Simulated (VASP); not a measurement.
# GW on Silicon: a test of the settings, part 2 of 3

Aim: test the GW correction to the gap of Silicon. The starting structure is a measured crystal structure from the Crystallography Open Database. Cell and atoms stay as given.

VASP 6.6.1.

Results so far: G0W0 (response cutoff 100 eV, 4×4×4 mesh) 1.07 eV; G0W0 (response cutoff 160 eV, 4×4×4 mesh) 1.16 eV.

**4. G0W0 (response cutoff 240 eV, 4×4×4 mesh)**

Level of this step: G0W0 on LDA; plane waves and PAW (Si_GW) (VASP).

It reads the orbitals and their derivatives (WAVECAR and WAVEDER) of a run with the empty bands, which follows a ground-state run; neither is shown.

File INCAR:

```
SYSTEM = Si
PREC = Accurate
ENCUT = 300
ISMEAR = 0
SIGMA = 0.01
LREAL = .FALSE.
GGA = CA
NBANDS = 344
ALGO = EVGW0
NELMGW = 1
ENCUTGW = 240
NOMEGA = 40
PRECFOCK = Fast
NBANDSGW = 16
LWAVE = .FALSE.
LCHARG = .FALSE.
```

File POSCAR:

```
Si
1.0
    0.0000000000      2.7154800000      2.7154800000
    2.7154800000      0.0000000000      2.7154800000
    2.7154800000      2.7154800000      0.0000000000
Si
2
Direct
    0.7500000000      0.7500000000      0.7500000000
    0.5000000000      0.5000000000      0.5000000000
```

File KPOINTS:

```
Automatic mesh
0
Gamma
4 4 4
0 0 0
```

Potentials, in the order of the species: Si_GW (LDA family, release 64).

Run with:

```sh
> mpirun -np 8 vasp_std
```

What it wrote:

```text
[banner, memory and clock lines left out]
running    8 mpi-ranks, on    1 nodes
[...]
[... a notice as in an earlier step ...]

|                                                                             |
|           W    W    AA    RRRRR   N    N  II  N    N   GGGG   !!!           |
|           W    W   A  A   R    R  NN   N  II  NN   N  G    G  !!!           |
|           W    W  A    A  R    R  N N  N  II  N N  N  G       !!!           |
|           W WW W  AAAAAA  RRRRR   N  N N  II  N  N N  G  GGG   !            |
|           WW  WW  A    A  R   R   N   NN  II  N   NN  G    G                |
|           W    W  A    A  R    R  N    N  II  N    N   GGGG   !!!           |
|                                                                             |
|     The default for ENCUTGWSOFT is different in this version of VASP.       |
|     please manually set ENCUTGWSOFT =240 in the INCAR file.                 |
|                                                                             |

[...]
total number of BLAS operations       1189.30 Gflops
NQ=   4    0.2500    0.2500    0.0000,
|.........|.........|.........|.........|.........|.........|.........|.........
 performed       1884000 updates of chi_q(r,r)
 total number of BLAS operations       1726.13 Gflops
NQ=   5    0.5000    0.2500    0.0000,
|.........|.........|.........|.........|.........|.........|.........|.........
 performed       2696000 updates of chi_q(r,r)
 total number of BLAS operations       2468.76 Gflops
NQ=   6   -0.2500    0.2500    0.0000,
|.........|.........|.........|.........|.........|.........|.........|.........
 performed       3420000 updates of chi_q(r,r)
 total number of BLAS operations       3134.82 Gflops
NQ=   7    0.5000    0.5000    0.0000,
|.........|.........|.........|.........|.........|.........|.........|.........
 performed       3836000 updates of chi_q(r,r)
 total number of BLAS operations       3524.31 Gflops
NQ=   8   -0.2500    0.5000    0.2500,
|.........|.........|.........|.........|.........|.........|.........|.........
 performed       4384000 updates of chi_q(r,r)
 total number of BLAS operations       3996.27 Gflops
 resolving degeneracies of screened two electron integrals

 calculate QP shifts <psi_nk| G(iteration)W_0 |psi_nk>: iteration 1
 entering main loop
[key lines of the parts left out:]
E-fermi :   5.7532
```

The job ended after 46 s (8 MPI ranks of AMD EPYC 7R43, shared host; peak memory 1.6 GiB).

Parts of OUTCAR (step 4):

```text
 QP shifts <psi_nk| G(iteration)W_0 |psi_nk>: iteration 1
 for sc-GW calculations column KS-energies equals QP-energies in previous step
 and V_xc(KS)=  KS-energies - (<T + V_ion + V_H > + <T+V_H+V_ion>^1  + <V_x>^1)
 k-point   1 :       0.0000    0.0000    0.0000
  band No.  KS-energies  QP-energies   sigma(KS)   V_xc(KS)     V^pw_x(r,r')   Z            occupation Imag(sigma)
      1      -6.5091      -7.0360     -11.3786     -10.6010     -17.4769       0.6776       2.0000       1.0106
      2       5.4643       4.9250     -12.2826     -11.5712     -12.9883       0.7581       2.0000      -0.0982
      3       5.4643       4.9250     -12.2826     -11.5712     -12.9883       0.7581       2.0000      -0.0982
      4       5.4643       4.9250     -12.2826     -11.5712     -12.9883       0.7581       2.0000      -0.0982
      5       7.9712       8.1393     -10.0882     -10.3120      -5.5851       0.7506       0.0000      -0.2441
      6       7.9712       8.1393     -10.0882     -10.3120      -5.5851       0.7506       0.0000      -0.2441
      7       7.9712       8.1393     -10.0882     -10.3120      -5.5851       0.7506       0.0000      -0.2441
      8       8.6628       8.9723     -10.9569     -11.3696      -5.8979       0.7499       0.0000      -0.2965
    ...

[... 1 part as in an earlier step ...]

[... 2 further parts left out ...]
[key lines of the parts left out:]
E-fermi :   5.7532
```

G0W0 (response cutoff 240 eV, 4×4×4 mesh): the quasiparticle gap on this mesh is 1.200 eV, +0.622 eV from the LDA gap on the same points, with 344 bands.

**5. GW0 with iterated eigenvalues (response cutoff 160 eV, 4×4×4 mesh)**

It reads the orbitals and their derivatives (WAVECAR and WAVEDER) of a run with the empty bands, which follows a ground-state run; neither is shown.

INCAR: that of step 4 with these lines changed.

```diff
@@ -7,6 +7,6 @@
 GGA = CA
-NBANDS = 344
+NBANDS = 192
 ALGO = EVGW0
-NELMGW = 1
-ENCUTGW = 240
+NELMGW = 4
+ENCUTGW = 160
 NOMEGA = 40
```

POSCAR is that of step 4.

KPOINTS is that of step 4.

Run with:

```sh
> mpirun -np 8 vasp_std
```

What it wrote:

```text
[banner, memory and clock lines left out]
running    8 mpi-ranks, on    1 nodes
[...]
[... a notice as in an earlier step ...]

 [... a notice as in an earlier step ...]

 LDA part: xc-table for (Slater(with rela. corr.)+CA(PZ))
 , standard interpolation
 found WAVECAR, reading the header
 POSCAR, INCAR and KPOINTS ok, starting setup
[...]
reading WAVECAR
 the WAVECAR file was read successfully
 initial charge from wavefunction
 available memory per node:     95.27 GB, setting MAXMEM to     97556

 The Fermi energy was updated, please check that it is located mid-gap
 values below the HOMO (VB) or above the LUMO (CB) will cause erroneous energies
 E-fermi :   5.7532

 calculate exact exchange contribution
 the WAVEDER file was read successfully
 [... a notice as in an earlier step ...]

energies w=
    0.000    0.000    0.334    0.000    0.665    0.000    0.993    0.000
    1.315    0.000    1.631    0.000    1.940    0.000    2.241    0.000
[...]
total number of BLAS operations        185.04 Gflops
NQ=   4    0.2500    0.2500    0.0000,
|.........|.........|.........|.........|.........|.........|.........|.........
 performed       1047000 updates of chi_q(r,r)
 total number of BLAS operations        265.51 Gflops
NQ=   5    0.5000    0.2500    0.0000,
|.........|.........|.........|.........|.........|.........|.........|.........
 performed       1499000 updates of chi_q(r,r)
 total number of BLAS operations        390.77 Gflops
NQ=   6   -0.2500    0.2500    0.0000,
|.........|.........|.........|.........|.........|.........|.........|.........
 performed       1902000 updates of chi_q(r,r)
 total number of BLAS operations        495.35 Gflops
NQ=   7    0.5000    0.5000    0.0000,
|.........|.........|.........|.........|.........|.........|.........|.........
 performed       2133000 updates of chi_q(r,r)
 total number of BLAS operations        562.19 Gflops
NQ=   8   -0.2500    0.5000    0.2500,
|.........|.........|.........|.........|.........|.........|.........|.........
 performed       2438000 updates of chi_q(r,r)
 total number of BLAS operations        659.83 Gflops
 resolving degeneracies of screened two electron integrals

 calculate QP shifts <psi_nk| G(iteration)W_0 |psi_nk>: iteration 4
 entering main loop
```

Run time: 69 s. Hardware: 8 MPI ranks; peak memory 1.1 GiB; 9.1 min of CPU time.

Parts of OUTCAR (step 5):

```text
 QP shifts <psi_nk| G(iteration)W_0 |psi_nk>: iteration 2
 k-point   1 :       0.0000    0.0000    0.0000
  band No. old QP-enery  QP-energies   sigma(KS)   T+V_ion+V_H  V^pw_x(r,r')   Z            occupation Imag(sigma)
      1      -6.9691      -7.1103     -11.2698       4.0920     -17.4769       0.6767       2.0000       1.0994
      2       5.0171       4.9529     -12.1038      17.0355     -12.9883       0.7519       2.0000      -0.0284
      3       5.0171       4.9529     -12.1038      17.0355     -12.9883       0.7519       2.0000      -0.0284
      4       5.0171       4.9529     -12.1038      17.0355     -12.9883       0.7519       2.0000      -0.0284
      5       8.1967       8.2226     -10.0520      18.2832      -5.5851       0.7498       0.0000      -0.2002
      6       8.1967       8.2226     -10.0520      18.2832      -5.5851       0.7498       0.0000      -0.2002
      7       8.1967       8.2226     -10.0520      18.2832      -5.5851       0.7498       0.0000      -0.2002
      8       9.0531       9.1001     -10.9164      20.0324      -5.8979       0.7461       0.0000      -0.2113
    ...

 QP shifts <psi_nk| G(iteration)W_0 |psi_nk>: iteration 3
 k-point   1 :       0.0000    0.0000    0.0000
  band No. old QP-enery  QP-energies   sigma(KS)   T+V_ion+V_H  V^pw_x(r,r')   Z            occupation Imag(sigma)
      1      -7.1103      -7.1488     -11.2590       4.0920     -17.4769       0.6788       2.0000       1.1065
      2       4.9529       4.9418     -12.0973      17.0355     -12.9883       0.7531       2.0000      -0.0282
      3       4.9529       4.9418     -12.0973      17.0355     -12.9883       0.7531       2.0000      -0.0282
      4       4.9529       4.9418     -12.0973      17.0355     -12.9883       0.7531       2.0000      -0.0282
      5       8.2226       8.2253     -10.0571      18.2832      -5.5851       0.7509       0.0000      -0.2006
      6       8.2226       8.2253     -10.0571      18.2832      -5.5851       0.7509       0.0000      -0.2006
      7       8.2226       8.2253     -10.0571      18.2832      -5.5851       0.7509       0.0000      -0.2006
      8       9.1001       9.1055     -10.9251      20.0324      -5.8979       0.7466       0.0000      -0.2127
    ...

 QP shifts <psi_nk| G(iteration)W_0 |psi_nk>: iteration 4
 k-point   1 :       0.0000    0.0000    0.0000
  band No. old QP-enery  QP-energies   sigma(KS)   T+V_ion+V_H  V^pw_x(r,r')   Z            occupation Imag(sigma)
      1      -7.1488      -7.1585     -11.2551       4.0920     -17.4769       0.6776       2.0000       1.1097
      2       4.9418       4.9396     -12.0966      17.0355     -12.9883       0.7534       2.0000      -0.0282
      3       4.9418       4.9396     -12.0966      17.0355     -12.9883       0.7534       2.0000      -0.0282
      4       4.9418       4.9396     -12.0966      17.0355     -12.9883       0.7534       2.0000      -0.0282
      5       8.2253       8.2254     -10.0578      18.2832      -5.5851       0.7510       0.0000      -0.2007
      6       8.2253       8.2254     -10.0578      18.2832      -5.5851       0.7510       0.0000      -0.2007
      7       8.2253       8.2254     -10.0578      18.2832      -5.5851       0.7510       0.0000      -0.2007
      8       9.1055       9.1059     -10.9263      20.0324      -5.8979       0.7466       0.0000      -0.2129
    ...

[... 3 parts as in an earlier step ...]

[... 1 further part left out ...]
[key lines of the parts left out:]
E-fermi :   5.7532
```

GW0 with iterated eigenvalues (response cutoff 160 eV, 4×4×4 mesh): the quasiparticle gap on this mesh is 1.250 eV, +0.672 eV from the LDA gap on the same points, with 192 bands.

**6. G0W0 (response cutoff 100 eV, 5×5×5 mesh)**

It reads the orbitals and their derivatives (WAVECAR and WAVEDER) of a run with the empty bands, which follows a ground-state run; neither is shown.

INCAR: that of step 5 with these lines changed.

```diff
@@ -7,6 +7,6 @@
 GGA = CA
-NBANDS = 192
+NBANDS = 96
 ALGO = EVGW0
-NELMGW = 4
-ENCUTGW = 160
+NELMGW = 1
+ENCUTGW = 100
 NOMEGA = 40
```

POSCAR is that of step 5.

File KPOINTS:

```
Automatic mesh
0
Gamma
5 5 5
0 0 0
```

Run with:

```sh
> mpirun -np 8 vasp_std
```

What it wrote:

```text
[banner, memory and clock lines left out]
running    8 mpi-ranks, on    1 nodes
[...]
[... a notice as in an earlier step ...]

 [... a notice as in an earlier step ...]

 LDA part: xc-table for (Slater(with rela. corr.)+CA(PZ))
 , standard interpolation
 found WAVECAR, reading the header
 POSCAR, INCAR and KPOINTS ok, starting setup
[...]
reading WAVECAR
 the WAVECAR file was read successfully
 initial charge from wavefunction
 available memory per node:     92.55 GB, setting MAXMEM to     94772

 The Fermi energy was updated, please check that it is located mid-gap
 values below the HOMO (VB) or above the LUMO (CB) will cause erroneous energies
 E-fermi :   5.6733

 calculate exact exchange contribution
 the WAVEDER file was read successfully
 [... a notice as in an earlier step ...]

energies w=
    0.000    0.000    0.332    0.000    0.663    0.000    0.989    0.000
    1.311    0.000    1.626    0.000    1.933    0.000    2.234    0.000
[...]
total number of BLAS operations         80.30 Gflops
NQ=   6   -0.4000    0.2000    0.0000,
|.........|.........|.........|.........|.........|.........|.........|.........
 performed       1688000 updates of chi_q(r,r)
 total number of BLAS operations        106.95 Gflops
NQ=   7   -0.2000    0.2000    0.0000,
|.........|.........|.........|.........|.........|.........|.........|.........
 performed       2041000 updates of chi_q(r,r)
 total number of BLAS operations        132.45 Gflops
NQ=   8    0.4000    0.4000    0.0000,
|.........|.........|.........|.........|.........|.........|.........|.........
 performed       2295000 updates of chi_q(r,r)
 total number of BLAS operations        148.23 Gflops
NQ=   9   -0.4000    0.4000    0.0000,
|.........|.........|.........|.........|.........|.........|.........|.........
 performed       2648000 updates of chi_q(r,r)
 total number of BLAS operations        173.73 Gflops
NQ=  10   -0.4000    0.4000    0.2000,
|.........|.........|.........|.........|.........|.........|.........|.........
 performed       3099000 updates of chi_q(r,r)
 total number of BLAS operations        204.29 Gflops
 resolving degeneracies of screened two electron integrals

 calculate QP shifts <psi_nk| G(iteration)W_0 |psi_nk>: iteration 1
 entering main loop
```

The job ended after 23 s (8 MPI ranks; peak memory 0.91 GiB).

From OUTCAR (step 6):

```text
 QP shifts <psi_nk| G(iteration)W_0 |psi_nk>: iteration 1
 for sc-GW calculations column KS-energies equals QP-energies in previous step
 and V_xc(KS)=  KS-energies - (<T + V_ion + V_H > + <T+V_H+V_ion>^1  + <V_x>^1)
 k-point   1 :       0.0000    0.0000    0.0000
  band No.  KS-energies  QP-energies   sigma(KS)   V_xc(KS)     V^pw_x(r,r')   Z            occupation Imag(sigma)
      1      -6.5281      -6.8678     -11.1168     -10.6037     -17.4934       0.6621       2.0000       1.2551
      2       5.4382       5.1681     -11.9246     -11.5645     -12.7828       0.7501       2.0000       0.1125
      3       5.4382       5.1681     -11.9246     -11.5645     -12.7828       0.7501       2.0000       0.1125
      4       5.4382       5.1681     -11.9246     -11.5645     -12.7828       0.7501       2.0000       0.1125
      5       7.9571       8.2952      -9.8675     -10.3172      -5.6834       0.7518       0.0000      -0.0574
      6       7.9571       8.2952      -9.8675     -10.3172      -5.6834       0.7518       0.0000      -0.0574
      7       7.9571       8.2952      -9.8675     -10.3172      -5.6834       0.7518       0.0000      -0.0574
      8       8.6373       9.1779     -10.6485     -11.3753      -6.0528       0.7438       0.0000      -0.0546
    ...

[... 1 part as in an earlier step ...]

[... 2 further parts left out ...]
[key lines of the parts left out:]
E-fermi :   5.6733
```

G0W0 (response cutoff 100 eV, 5×5×5 mesh): the quasiparticle gap on this mesh is 0.960 eV, +0.490 eV from the LDA gap on the same points, with 96 bands.

**Does the coarse frequency grid matter?**

One thing was left open. The log of the run of step 5 says:

```text
 -----------------------------------------------------------------------------
|                                                                             |
|           W    W    AA    RRRRR   N    N  II  N    N   GGGG   !!!           |
|           W    W   A  A   R    R  NN   N  II  NN   N  G    G  !!!           |
|           W    W  A    A  R    R  N N  N  II  N N  N  G       !!!           |
|           W WW W  AAAAAA  RRRRR   N  N N  II  N  N N  G  GGG   !            |
|           WW  WW  A    A  R   R   N   NN  II  N   NN  G    G                |
|           W    W  A    A  R    R  N    N  II  N    N   GGGG   !!!           |
|                                                                             |
|     Automatic setting of frequency mesh for GW failed. Frequency mesh       |
|     properly not suitable for determining QP energies. Consider             |
|     increasing number of kpoints.                                           |
|                                                                             |
 -----------------------------------------------------------------------------
```

The input set NOMEGA = 40 and nothing else about the grid, which reaches 190 eV with a spacing of 0.85 eV near 10 eV. Its first step, 0.33 eV, is too large beside a starting gap of 0.58 eV. The warning suggests more k points, but the grid itself can be refined on the same mesh. A coarse grid also brings a wide broadening, because the default CSHIFT goes as OMEGAMAX/NOMEGA, and that shifts the quasiparticle levels.

The rerun takes more frequencies, sets the end of the grid's dense part (OMEGAMAX), and fixes CSHIFT so that grid and broadening can be tested one at a time. After a fresh ground state and empty bands, the GW step runs with these changes:

```diff
-NOMEGA = 40
+NOMEGA = 384
+MAXMEM = 1400
+OMEGAMAX = 30
+CSHIFT = 0.2
```

MAXMEM only caps each rank's memory. Started by `mpirun -np 8 vasp_std`, it gives these band edges in OUTCAR:

```text
 k-point   1 :       0.0000    0.0000    0.0000
  band No. old QP-enery  QP-energies   sigma(KS)   T+V_ion+V_H  V^pw_x(r,r')   Z            occupation Imag(sigma)
    ...
      4       4.9797       4.9777     -12.0584      17.0355     -12.9883       0.7611       2.0000       0.0102
    ...
 k-point   7 :       0.5000    0.5000    0.0000
  band No. old QP-enery  QP-energies   sigma(KS)   T+V_ion+V_H  V^pw_x(r,r')   Z            occupation Imag(sigma)
    ...
      5       6.2016       6.2014      -9.0742      15.2755      -5.0487       0.7772       0.0000      -0.0489
```

One finer run alone wouldn't show convergence, so it is part of a series:

| run | NOMEGA | OMEGAMAX (eV) | CSHIFT (eV) | spacing near 10 eV (eV) | grid warning | gap (eV) | wall time |
| --- | --- | --- | --- | --- | --- | --- | --- |
| first run | 40 | default | default | 0.85 | yes | 1.250 | 69 s |
| the same again | 40 | default | default | 0.85 | yes | 1.250 | 2.3 min |
| test | 192 | 30 | 0.4 | 0.21 | no | 1.238 | 2.3 min |
| test | 192 | 30 | 0.2 | 0.21 | no | 1.225 | 2.1 min |
| rerun | 384 | 30 | 0.2 | 0.15 | no | 1.224 | 3.2 min |

Doubling the grid from 192 to 384 points moves the gap by 2 meV, and the warning is gone. Halving the broadening from 0.4 to 0.2 eV moves it by 13 meV. So the frequency integration is now good to about 0.02 eV. Differences are taken before rounding. The first run was on 8 MPI ranks of AMD EPYC 7R43 (Zen 3), shared host. The new runs used another build of VASP 6.6.1, on 8 MPI ranks of AMD EPYC (Zen 4) in a virtual machine, shared host.

Each of these GW runs was repeated in this way:

| run | first gap (eV) | rerun (eV) | change (eV) | direct gap (eV) | NOMEGA | last doubling (eV) | wall time, on various hosts |
| --- | --- | --- | --- | --- | --- | --- | --- |
| G0W0 on LDA, 96 bands, ENCUTGW 100 eV, 4×4×4 mesh | 1.066 | 1.056 | -0.010 | 3.123 → 3.091 | 40 → 384 | -0.002 | 9.6 s (8 ranks) → 19 s (4 ranks) |
| G0W0 on LDA, 192 bands, ENCUTGW 160 eV, 4×4×4 mesh | 1.160 | 1.139 | -0.020 | 3.180 → 3.148 | 40 → 384 | -0.003 | 19 s (8 ranks) → 2.9 min (8 ranks) |
| evGW0 on LDA, 192 bands, ENCUTGW 160 eV, 4×4×4 mesh (step 5) | 1.250 | 1.224 | -0.026 | 3.286 → 3.247 | 40 → 384 | -0.002 | 69 s (8 ranks) → 3.2 min (8 ranks) |
| G0W0 on LDA, 344 bands, ENCUTGW 240 eV, 4×4×4 mesh (step 4) | 1.200 | 1.174 | -0.026 | 3.214 → 3.172 | 40 → 384 | -0.002 | 46 s (8 ranks) → 2 min (8 ranks) |
| G0W0 on LDA, 96 bands, ENCUTGW 100 eV, 5×5×5 mesh (step 6) | 0.960 | 0.949 | -0.011 | 3.127 → 3.103 | 40 → 384 | 0.000 | 23 s (8 ranks) → 28 s (8 ranks) |

The largest change is 0.026 eV, so the coarse grid happened to matter little for the gaps themselves, which only the reruns could show. Differences between these gaps change by up to 0.016 eV. The reruns keep the bands, response cutoff and k mesh of the first, so they say nothing about convergence in those.

[end of part 2 of 3]

[Lines on the potential files, build, host, timing and source positions are cut from VASP's logs without a mark.]

[Logs are printed without paths, hosts, clocks, repeated set-up lines and the standing remarks that a program may print on its own settings, such as how far it seeks lower states.]

[Hosts, paths, dates, database ids (printed as entryN), source tags and the programs' standing remarks are cut or masked in the printed files.]
